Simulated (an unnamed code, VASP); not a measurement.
# WS2: VASP beside the unnamed code

One calculation is typed for both programs; each brings its own data sets. How far apart do they land? The cell is taken from a series of runs on this material, whose earlier steps may have relaxed, scaled, displaced or heated it; both programs get it as it stands.

Calculated with the unnamed code; plane waves, with VASP 6.6.1 beside it; PBEsol.

### Step 1. The structure

The cell holds 3 atoms: 1 W and 2 S. Its edges and angles: a = 3.146 Å, b = 3.146 Å, c = 30.000 Å, α = 90.0°, β = 90.0°, γ = 120.0°. Vacuum lies along c.

### Step 2. VASP: zone-centre phonons, PBEsol, pair 1

Second derivatives magnify differences that forces hide, and they need a tight electronic threshold.

Lines of VASP's logs that name or quote its potential files are left out.

INCAR reads:

```
SYSTEM = WS2
PREC = Accurate
ENCUT = 600
EDIFF = 1E-08
NELM = 120
ISMEAR = 0
SIGMA = 0.01
LREAL = .FALSE.
ALGO = Normal
GGA = PS
NBANDS = 15
LASPH = .TRUE.
LORBIT = 11
LWAVE = .FALSE.
LCHARG = .FALSE.
ISIF = 2
LDIPOL = .TRUE.
IDIPOL = 3
DIPOL = 0.5 0.5 0.333
LVHAR = .TRUE.
IBRION = 8
GGA_COMPAT = .FALSE.
EFERMI = MIDGAP
NELMDL = -8
KPAR = 2
```

POSCAR reads:

```
WS2
1.0
    3.1458467052      0.0000000000      0.0000000000
   -1.5729233526      2.7243831631      0.0000000000
    0.0000000000      0.0000000000     30.0000000000
W S
1 2
Direct
    0.3333333333      0.6666666667      0.3333333333
    0.6666666667      0.3333333333      0.3855621539
    0.6666666667      0.3333333333      0.2811045128
```

KPOINTS reads:

```
Automatic mesh
0
Gamma
12 12 1
0 0 0
```

Potentials, in the order of the species: W and S (PBE family, release 64).

The run is started by

```console
$ mpirun -np 2 vasp_std
```

Numbers of over 12 decimals in the logs are rounded to 6 here.

The program printed:

```text
[banner, memory and clock lines left out]
running    2 mpi-ranks, on    1 nodes
 distrk:  each k-point on    1 cores,    2 groups
 distr:  one band on    1 cores,    1 groups

 POSCAR found type information on POSCAR W S
 POSCAR found :  2 types and       3 ions
|                                                                             |
|               ----> ADVICE to this user running VASP <----                  |
|                                                                             |
|     You enforced a specific xc type in the INCAR file but a different       |
|     [... a line on the potential file left out ...]
|     I HOPE YOU KNOW WHAT YOU ARE DOING!                                     |
|                                                                             |

 LDA part: xc-table for (Slater+PW92), standard interpolation
 POSCAR, INCAR and KPOINTS ok, starting setup
 FFT: planning ... GRIDC
 FFT: planning ... GRID_SOFT
 FFT: planning ... GRID
 WAVECAR not read
 entering main loop
       N       E                     dE             d eps       ncg     rms          rms(c)
DAV:   1     0.147695245648E+03    0.14770E+03   -0.63012E+03   570   0.965E+02
DAV:   2    -0.718290136593E+01   -0.15488E+03   -0.14456E+03   982   0.167E+02
DAV:   3    -0.262410137257E+02   -0.19058E+02   -0.18901E+02   801   0.745E+01
DAV:   4    -0.266474344708E+02   -0.40642E+00   -0.40447E+00   754   0.136E+01
DAV:   5    -0.266577483691E+02   -0.10314E-01   -0.10310E-01   803   0.210E+00
DAV:   6    -0.266581687336E+02   -0.42036E-03   -0.42034E-03   784   0.429E-01
DAV:   7    -0.266581831597E+02   -0.14426E-04   -0.14426E-04   833   0.728E-02
DAV:   8    -0.266581839086E+02   -0.74893E-06   -0.74885E-06   805   0.157E-02    0.291E+01
DAV:   9    -0.255330430003E+02    0.11251E+01   -0.29190E+00   855   0.124E+01    0.127E+01
DAV:  10    -0.253830165365E+02    0.15003E+00   -0.10356E+00   738   0.800E+00    0.588E+00
DAV:  11    -0.253128032616E+02    0.70213E-01   -0.15269E-01   710   0.343E+00    0.968E-01
DAV:  12    -0.253114249836E+02    0.13783E-02   -0.28395E-02   808   0.116E+00    0.511E-01
DAV:  13    -0.253094623044E+02    0.19627E-02   -0.79496E-03   773   0.642E-01    0.174E-01
DAV:  14    -0.253094212842E+02    0.41020E-04   -0.62148E-04   759   0.203E-01    0.500E-02
[...]
DAV:  23    -0.253097645796E+02   -0.88720E-05   -0.28064E-07   724   0.157E-03    0.624E-04
DAV:  24    -0.253097677671E+02   -0.31875E-05   -0.82512E-08   743   0.878E-04    0.189E-04
DAV:  25    -0.253097699371E+02   -0.21700E-05   -0.52143E-08   661   0.568E-04    0.812E-05
DAV:  26    -0.253097704007E+02   -0.46365E-06   -0.25165E-09   672   0.209E-04    0.104E-04
DAV:  27    -0.253097706762E+02   -0.27550E-06   -0.18555E-09   512   0.138E-04    0.317E-05
DAV:  28    -0.253097707163E+02   -0.40133E-07    0.57667E-10   628   0.681E-05    0.375E-05
DAV:  29    -0.253097707432E+02   -0.26855E-07    0.59923E-10   474   0.477E-05    0.190E-05
DAV:  30    -0.253097707459E+02   -0.26762E-08    0.78836E-10   614   0.228E-05
   1 F= -.25309771E+02 E0= -.25309771E+02  d E =0.000000E+00
 Linear response reoptimize wavefunctions to high precision
DAV:   1    -0.253097707473E+02   -0.14343E-08    0.80999E-10   488   0.108E-05
DAV:   2    -0.253097707472E+02    0.52751E-10    0.81560E-10   607   0.496E-06
 Linear response DOF=           4
 Linear response progress:
  Degree of freedom:   1/  4
       N       E                     dE             d eps       ncg     rms          rms(c)
RMM:   1    -0.113756190557E+00   -0.11376E+00   -0.10498E-01  4237   0.180E+00
RMM:   2    -0.108765608261E+00    0.49906E-02   -0.34629E-03  3517   0.372E-01    0.191E-01
RMM:   3    -0.108151195030E+00    0.61441E-03   -0.35582E-04  3493   0.104E-01    0.113E-01
RMM:   4    -0.107943295620E+00    0.20790E-03   -0.41956E-04  3458   0.122E-01    0.152E-02
RMM:   5    -0.107980450307E+00   -0.37155E-04   -0.74452E-06  3894   0.174E-02    0.360E-03
RMM:   6    -0.107987862863E+00   -0.74126E-05   -0.35287E-07  3846   0.318E-03    0.609E-04
RMM:   7    -0.107985866781E+00    0.19961E-05    0.11873E-08  4049   0.826E-04    0.198E-04
RMM:   8    -0.107984750971E+00    0.11158E-05   -0.11036E-07  4016   0.310E-04    0.549E-05
RMM:   9    -0.107984679616E+00    0.71354E-07   -0.12995E-08  4175   0.142E-04    0.285E-05
RMM:  10    -0.107984713414E+00   -0.33798E-07   -0.61418E-08  4060   0.114E-04    0.375E-06
RMM:  11    -0.107984731853E+00   -0.18439E-07   -0.48714E-08  4350   0.894E-05    0.203E-06
RMM:  12    -0.107984736297E+00   -0.44438E-08   -0.41690E-08  4046   0.847E-05    0.608E-07
 first order change of Fermi-energy  -0.15512E-03
 force on displaced ion       1 direction 1 : -22.383  -0.001   0.000
 Linear response progress:
  Degree of freedom:   2/  4
       N       E                     dE             d eps       ncg     rms          rms(c)
RMM:   1    -0.169372296406E+00   -0.16937E+00   -0.14311E-01  1333   0.214E+00
RMM:   2    -0.149501770308E+00    0.19871E-01   -0.73095E-03   956   0.575E-01    0.301E-01
RMM:   3    -0.145235031591E+00    0.42667E-02   -0.12331E-02   985   0.413E-01    0.149E-01
RMM:   4    -0.144490053139E+00    0.74498E-03   -0.97583E-04   940   0.158E-01    0.861E-02
RMM:   5    -0.144581497041E+00   -0.91444E-04   -0.41606E-04   944   0.104E-01    0.469E-02
RMM:   6    -0.144794420170E+00   -0.21292E-03   -0.29913E-05   982   0.294E-02    0.558E-03
RMM:   7    -0.144797528859E+00   -0.31087E-05   -0.17874E-06   962   0.777E-03    0.297E-03
RMM:   8    -0.144851971097E+00   -0.54442E-04   -0.24939E-06   947   0.685E-03    0.225E-03
RMM:   9    -0.144861680839E+00   -0.97097E-05   -0.30109E-07   982   0.224E-03    0.149E-03
RMM:  10    -0.144873707535E+00   -0.12027E-04   -0.45804E-07  1005   0.211E-03    0.535E-04
RMM:  11    -0.144887371331E+00   -0.13664E-04   -0.30767E-07  1059   0.193E-03    0.449E-04
RMM:  12    -0.144889847773E+00   -0.24764E-05    0.19902E-07  1082   0.116E-03    0.332E-04
RMM:  13    -0.144892524275E+00   -0.26765E-05   -0.25490E-07  1095   0.103E-03    0.144E-04
RMM:  14    -0.144891259502E+00    0.12648E-05   -0.41737E-07  1121   0.573E-04    0.137E-04
RMM:  15    -0.144890651855E+00    0.60765E-06   -0.32272E-07  1078   0.267E-04    0.108E-04
RMM:  16    -0.144888631505E+00    0.20203E-05   -0.44884E-07  1135   0.320E-04    0.684E-05
RMM:  17    -0.144888390648E+00    0.24086E-06    0.52397E-08  1065   0.130E-04    0.378E-05
RMM:  18    -0.144887625354E+00    0.76529E-06    0.19686E-07  1110   0.156E-04    0.918E-06
RMM:  19    -0.144887488869E+00    0.13648E-06    0.85420E-08  1085   0.112E-04    0.776E-06
RMM:  20    -0.144887426856E+00    0.62013E-07    0.16906E-10  1091   0.108E-04    0.566E-06
RMM:  21    -0.144887429825E+00   -0.29693E-08    0.71169E-09  1052   0.986E-05    0.316E-06
 first order change of Fermi-energy   0.22154E+00
 force on displaced ion       1 direction 3 :   0.000  -0.000 -30.249
 Linear response progress:
  Degree of freedom:   3/  4
       N       E                     dE             d eps       ncg     rms          rms(c)
RMM:   1    -0.930429707187E-01   -0.93043E-01    0.52531E-03  5318   0.208E+00
RMM:   2    -0.917602732399E-01    0.12827E-02   -0.22828E-03  3596   0.382E-01    0.129E-01
RMM:   3    -0.919554376606E-01   -0.19516E-03   -0.11572E-04  3693   0.687E-02    0.750E-02
RMM:   4    -0.922325166553E-01   -0.27708E-03   -0.73894E-05  3806   0.458E-02    0.136E-02
RMM:   5    -0.921747458812E-01    0.57771E-04   -0.38851E-06  3984   0.110E-02    0.506E-03
RMM:   6    -0.921526655651E-01    0.22080E-04   -0.81339E-07  4035   0.335E-03    0.235E-03
RMM:   7    -0.921620991332E-01   -0.94336E-05   -0.64497E-07  3939   0.141E-03    0.562E-04
RMM:   8    -0.921610537032E-01    0.10454E-05   -0.69658E-07  4135   0.422E-04    0.143E-04
RMM:   9    -0.921605919191E-01    0.46178E-06   -0.10401E-06  4170   0.214E-04    0.837E-05
RMM:  10    -0.921605342060E-01    0.57713E-07   -0.65639E-07  4252   0.160E-04    0.646E-06
RMM:  11    -0.921605550429E-01   -0.20837E-07   -0.62666E-07  4487   0.143E-04    0.286E-06
RMM:  12    -0.921605514109E-01    0.36320E-08   -0.68372E-07  4209   0.138E-04    0.857E-07
RMM:  13    -0.921605427650E-01    0.86459E-08   -0.68887E-07  3999   0.136E-04    0.341E-07
RMM:  14    -0.921605410902E-01    0.16748E-08   -0.77051E-07  3311   0.136E-04    0.162E-07
RMM:  15    -0.921605405259E-01    0.56431E-09   -0.77594E-07  3180   0.136E-04    0.538E-08
 first order change of Fermi-energy   0.95822E-04
 force on displaced ion       2 direction 1 : -10.809   0.000   0.000
 Linear response progress:
  Degree of freedom:   4/  4
       N       E                     dE             d eps       ncg     rms          rms(c)
RMM:   1    -0.201415439662E+00   -0.20142E+00   -0.16947E-01  1618   0.253E+00
RMM:   2    -0.154554874183E+00    0.46861E-01   -0.19572E-02   968   0.837E-01    0.405E-01
RMM:   3    -0.149421444826E+00    0.51334E-02   -0.14451E-02  1025   0.450E-01    0.301E-01
RMM:   4    -0.148643783834E+00    0.77766E-03   -0.10888E-03   936   0.167E-01    0.176E-01
RMM:   5    -0.148888195194E+00   -0.24441E-03   -0.24175E-04   975   0.785E-02    0.412E-02
RMM:   6    -0.149081122432E+00   -0.19293E-03   -0.13451E-05   986   0.189E-02    0.122E-02
RMM:   7    -0.149161121946E+00   -0.80000E-04   -0.31198E-06   969   0.874E-03    0.482E-03
RMM:   8    -0.149213290293E+00   -0.52168E-04   -0.75683E-07   975   0.397E-03    0.260E-03
RMM:   9    -0.149268988903E+00   -0.55699E-04   -0.14808E-06   986   0.440E-03    0.164E-03
RMM:  10    -0.149334054449E+00   -0.65066E-04   -0.15981E-06  1037   0.420E-03    0.966E-04
RMM:  11    -0.149359554939E+00   -0.25500E-04   -0.91167E-07  1085   0.247E-03    0.318E-04
RMM:  12    -0.149366008460E+00   -0.64535E-05    0.36664E-07  1068   0.135E-03    0.185E-04
RMM:  13    -0.149370179320E+00   -0.41709E-05    0.10933E-06  1086   0.115E-03    0.161E-04
RMM:  14    -0.149367870350E+00    0.23090E-05   -0.66661E-07  1111   0.615E-04    0.695E-05
[...]
RMM:  19    -0.149363765312E+00    0.14088E-06    0.29307E-08  1069   0.133E-04    0.310E-06
RMM:  20    -0.149363764577E+00    0.73491E-09    0.20770E-07   998   0.122E-04    0.142E-06
RMM:  21    -0.149363798886E+00   -0.34309E-07    0.18895E-07   982   0.121E-04    0.131E-06
RMM:  22    -0.149363867598E+00   -0.68712E-07    0.18825E-07   976   0.120E-04    0.782E-07
RMM:  23    -0.149363937029E+00   -0.69431E-07    0.19383E-07   912   0.118E-04    0.402E-07
RMM:  24    -0.149363989847E+00   -0.52818E-07    0.19152E-07   921   0.118E-04    0.326E-07
RMM:  25    -0.149364010626E+00   -0.20779E-07    0.19915E-07   832   0.118E-04    0.135E-07
RMM:  26    -0.149364015925E+00   -0.52986E-08    0.19608E-07   779   0.118E-04    0.464E-08
 first order change of Fermi-energy   0.16663E+01
 force on displaced ion       2 direction 3 :  -0.000   0.000 -20.736
 Linear response finished
```

From OUTCAR (step 2):

```text
ion  position               nearest neighbor table
   1  0.333  0.667  0.333-   3 2.40   3 2.40   3 2.40   2 2.40   2 2.40   2 2.40
   2  0.667  0.333  0.386-   1 2.40   1 2.40   1 2.40
   3  0.667  0.333  0.281-   1 2.40   1 2.40   1 2.40

  LATTYP: Found a hexagonal cell.
 ALAT       =     3.1458467052
 C/A-ratio  =     9.5363833051

 Subroutine GETGRP returns: Found 12 space group operations
 (whereof  6 operations were pure point group operations)

The static configuration has the point symmetry C_3v.
 The point group associated with its full space group is D_3h.

 Found     19 irreducible k-points:

   k-points           NKPTS =     19   k-points in BZ     NKDIM =     19   number of bands    NBANDS=     15

   dimension x,y,z NGX =    28 NGY =   28 NGZ =  240
   dimension x,y,z NGXF=    56 NGYF=   56 NGZF=  480

   ENCUT  =  600.0 eV  44.10 Ry    6.64 a.u.   6.28  6.28 59.92*2*pi/ulx,y,z

   NELECT =      18.0000    total number of electrons

 k-points in reciprocal lattice and weights: Automatic mesh
   0.00000000  0.00000000  0.00000000       0.007
   0.08333333  0.00000000  0.00000000       0.042
   0.16666667  0.00000000  0.00000000       0.042
   0.25000000  0.00000000  0.00000000       0.042
   0.33333333  0.00000000  0.00000000       0.042
   0.41666667  0.00000000  0.00000000       0.042
   0.50000000  0.00000000  0.00000000       0.021
   0.08333333  0.08333333  0.00000000       0.042
   0.16666667  0.08333333  0.00000000       0.083
[...]
0.33333333  0.25000000  0.00000000       0.083
   0.33333333  0.33333333  0.00000000       0.014

 dipolmoment           0.000000      0.000000      0.000000 electrons x Angstroem

 average (electrostatic) potential at core
       1 -48.6358       2 -94.7816       3 -94.7816

  Total       -0.1414293     -0.1414293     -0.0758109      0.0000000      0.0000000      0.0000000
  in kB       -0.8812984     -0.8812984     -0.4724056      0.0000000      0.0000000      0.0000000
  external PRESSURE =      -0.7450008 kB  Pullay stress =       0.0000000 kB

  energy-cutoff  :      600.00
  volume of cell :      257.11
      direct lattice vectors                 reciprocal lattice vectors
     3.145846705  0.000000000  0.000000000     0.317879444  0.183527782  0.000000000
    -1.572923353  2.724383163  0.000000000     0.000000000  0.367055565  0.000000000
     0.000000000  0.000000000 30.000000000     0.000000000  0.000000000  0.033333333

 POSITION                                       TOTAL-FORCE (eV/Angst)
 -----------------------------------------------------------------------------------
     -0.00000      1.81626     10.00000         0.000000      0.000000      0.000000
      1.57292      0.90813     11.56686        -0.000000      0.000000     -0.021534
      1.57292      0.90813      8.43314        -0.000000      0.000000      0.021534
 -----------------------------------------------------------------------------------
    total drift:                               -0.000000      0.000000     -0.000001

 Eigenvectors and eigenvalues of the dynamical matrix
 ----------------------------------------------------

   1 f  =   14.058238 THz    88.330512 2PiTHz  468.932333 cm-1    58.140173 meV
             X         Y         Z           dx          dy          dz
     -0.000000  1.816255 10.000000     0.000000    0.000000   -0.454425
      1.572923  0.908128 11.566865    -0.000000   -0.000000    0.629880
      1.572923  0.908128  8.433135    -0.000000   -0.000000    0.629880

   2 f  =   12.626492 THz    79.334586 2PiTHz  421.174422 cm-1    52.218950 meV
             X         Y         Z           dx          dy          dz
     -0.000000  1.816255 10.000000     0.000000    0.000000   -0.000000
      1.572923  0.908128 11.566865    -0.000000   -0.000000    0.707107
      1.572923  0.908128  8.433135    -0.000000   -0.000000   -0.707107

   3 f  =   10.726869 THz    67.398904 2PiTHz  357.809825 cm-1    44.362744 meV
             X         Y         Z           dx          dy          dz
     -0.000000  1.816255 10.000000     0.508513    0.000003    0.000000
      1.572923  0.908128 11.566865    -0.608857   -0.000004   -0.000000
      1.572923  0.908128  8.433135    -0.608857   -0.000004    0.000000

   4 f  =   10.726869 THz    67.398904 2PiTHz  357.809825 cm-1    44.362744 meV
             X         Y         Z           dx          dy          dz
     -0.000000  1.816255 10.000000     0.000003   -0.508513    0.000000
      1.572923  0.908128 11.566865    -0.000004    0.608857    0.000000
      1.572923  0.908128  8.433135    -0.000004    0.608857    0.000000

   5 f  =    8.914011 THz    56.008384 2PiTHz  297.339405 cm-1    36.865371 meV
             X         Y         Z           dx          dy          dz
     -0.000000  1.816255 10.000000    -0.000000   -0.000000    0.000000
      1.572923  0.908128 11.566865     0.707107    0.000021   -0.000000
      1.572923  0.908128  8.433135    -0.707107   -0.000021    0.000000

   6 f  =    8.914011 THz    56.008384 2PiTHz  297.339405 cm-1    36.865371 meV
             X         Y         Z           dx          dy          dz
     -0.000000  1.816255 10.000000     0.000000    0.000000    0.000000
      1.572923  0.908128 11.566865     0.000021   -0.707107    0.000000
      1.572923  0.908128  8.433135    -0.000021    0.707107    0.000000

   7 f/i=    0.000365 THz     0.002294 2PiTHz    0.012176 cm-1     0.001510 meV
             X         Y         Z           dx          dy          dz
     -0.000000  1.816255 10.000000    -0.786033   -0.351521    0.000000
      1.572923  0.908128 11.566865    -0.328244   -0.146794    0.000000
      1.572923  0.908128  8.433135    -0.328244   -0.146794    0.000000

   8 f/i=    0.000365 THz     0.002294 2PiTHz    0.012176 cm-1     0.001510 meV
             X         Y         Z           dx          dy          dz
     -0.000000  1.816255 10.000000    -0.351521    0.786033    0.000000
      1.572923  0.908128 11.566865    -0.146794    0.328244    0.000000
      1.572923  0.908128  8.433135    -0.146794    0.328244    0.000000

   9 f/i=    0.869415 THz     5.462693 2PiTHz   29.000547 cm-1     3.595608 meV
             X         Y         Z           dx          dy          dz
     -0.000000  1.816255 10.000000     0.000000   -0.000000    0.890785
      1.572923  0.908128 11.566865     0.000000   -0.000000    0.321327
      1.572923  0.908128  8.433135     0.000000   -0.000000    0.321327

 ELASTIC MODULI CONTR FROM IONIC RELAXATION (kBar)
 Direction    XX          YY          ZZ          XY          YZ          ZX
 --------------------------------------------------------------------------------
 XX        -101.4448    -74.5506   -235.5938     -0.0000      0.0000     -0.0000
 YY         -74.5506   -101.4448   -235.5938      0.0000      0.0000     -0.0000
 ZZ        -235.5938   -235.5938   -630.7489     -0.0000      0.0000     -0.0000
 XY          -0.0000      0.0000     -0.0000    -13.4471     -0.0000     -0.0000
 YZ           0.0000      0.0000      0.0000     -0.0000   -331.3561     -0.0000
 ZX          -0.0000     -0.0000     -0.0000     -0.0000     -0.0000   -280.6714
 --------------------------------------------------------------------------------

 vacuum level on the upper side and lower side of the slab         2.353         2.353
```

This run has no spin polarisation, so a moment on W, if there is one, isn't seen. The gap is read on the k-mesh alone, so it is an upper bound where the band edges lie off the mesh. Energies printed during the response cycles are not total energies of the cell. The PAW data sets were made with PBE, which is usual practice but a small mismatch for other functionals. The data set W keeps the semicore shell frozen, which is cheaper and a little less accurate.

### A fault in the set-up: the dipole correction in a response run

The input of VASP's phonon run in step 2 combines linear response (IBRION = 8) with the dipole correction (LDIPOL). VASP doesn't warn of that, but in this version the combination can spoil the modes that move atoms along the normal. The modes show it: a free slab can be moved in any direction at no cost, so three of them must be zero, yet only two lie within 10 cm⁻¹ of zero.

The rerun leaves the dipole correction out. Changes to INCAR:

```diff
-LDIPOL = .TRUE.
-IDIPOL = 3
-DIPOL = 0.5 0.5 0.333
-LVHAR = .TRUE.
-KPAR = 2
+KPAR = 8
```

KPAR shares the k points among the ranks. The runs side by side:

| run | LDIPOL |
| --- | --- |
| first run | on |
| rerun | off |
| finite displacements | on |

The modes in cm⁻¹, with imaginary ones negative and each column sorted, so that a row need not be the same vibration throughout:

| no. | first run | rerun | finite displacements |
| --- | --- | --- | --- |
| 1 | -29.0 | 0.0 | 0.0 |
| 2 | 0.0 | 0.0 | 0.0 |
| 3 | 0.0 | 0.0 | 0.0 |
| 4 | 297.3 | 297.3 | 297.3 |
| 5 | 297.3 | 297.3 | 297.3 |
| 6 | 357.8 | 357.8 | 357.8 |
| 7 | 357.8 | 357.8 | 357.8 |
| 8 | 421.2 | 420.6 | 420.6 |
| 9 | 468.9 | 440.1 | 440.1 |

Finite displacements (IBRION = 6) are an independent check, and do work with the dipole correction. Row by row, the rerun and that check differ by at most 0.1 cm⁻¹. Differences are taken before rounding. The first run was on 2 MPI ranks of Intel Xeon Platinum 8259CL at 2.50GHz (Skylake/Cascade Lake), shared host. The new runs used another build of VASP 6.6.1, on 8 MPI ranks of AMD EPYC (Zen 3) in a virtual machine, shared host.

Row by row, the first run and the rerun differ most at no. 1 (-29.0 against 0.0 cm⁻¹) and no. 9 (468.9 against 440.1 cm⁻¹). The new values replace the first ones. The other numbers above are still those of the first settings.

(Continued in part 2 of 3.)

[Lines on the potential files, build, host, timing and source positions are cut from VASP's logs without a mark.]

[Logs are printed without paths, hosts, clocks, repeated set-up lines and the standing remarks that a program may print on its own settings, such as how far it seeks lower states.]

[Hosts, paths, dates, database ids (printed as entryN), source tags and the programs' standing remarks are cut or masked in the printed files.]

[VASP runs that did not converge can be left out without a line of their own.]
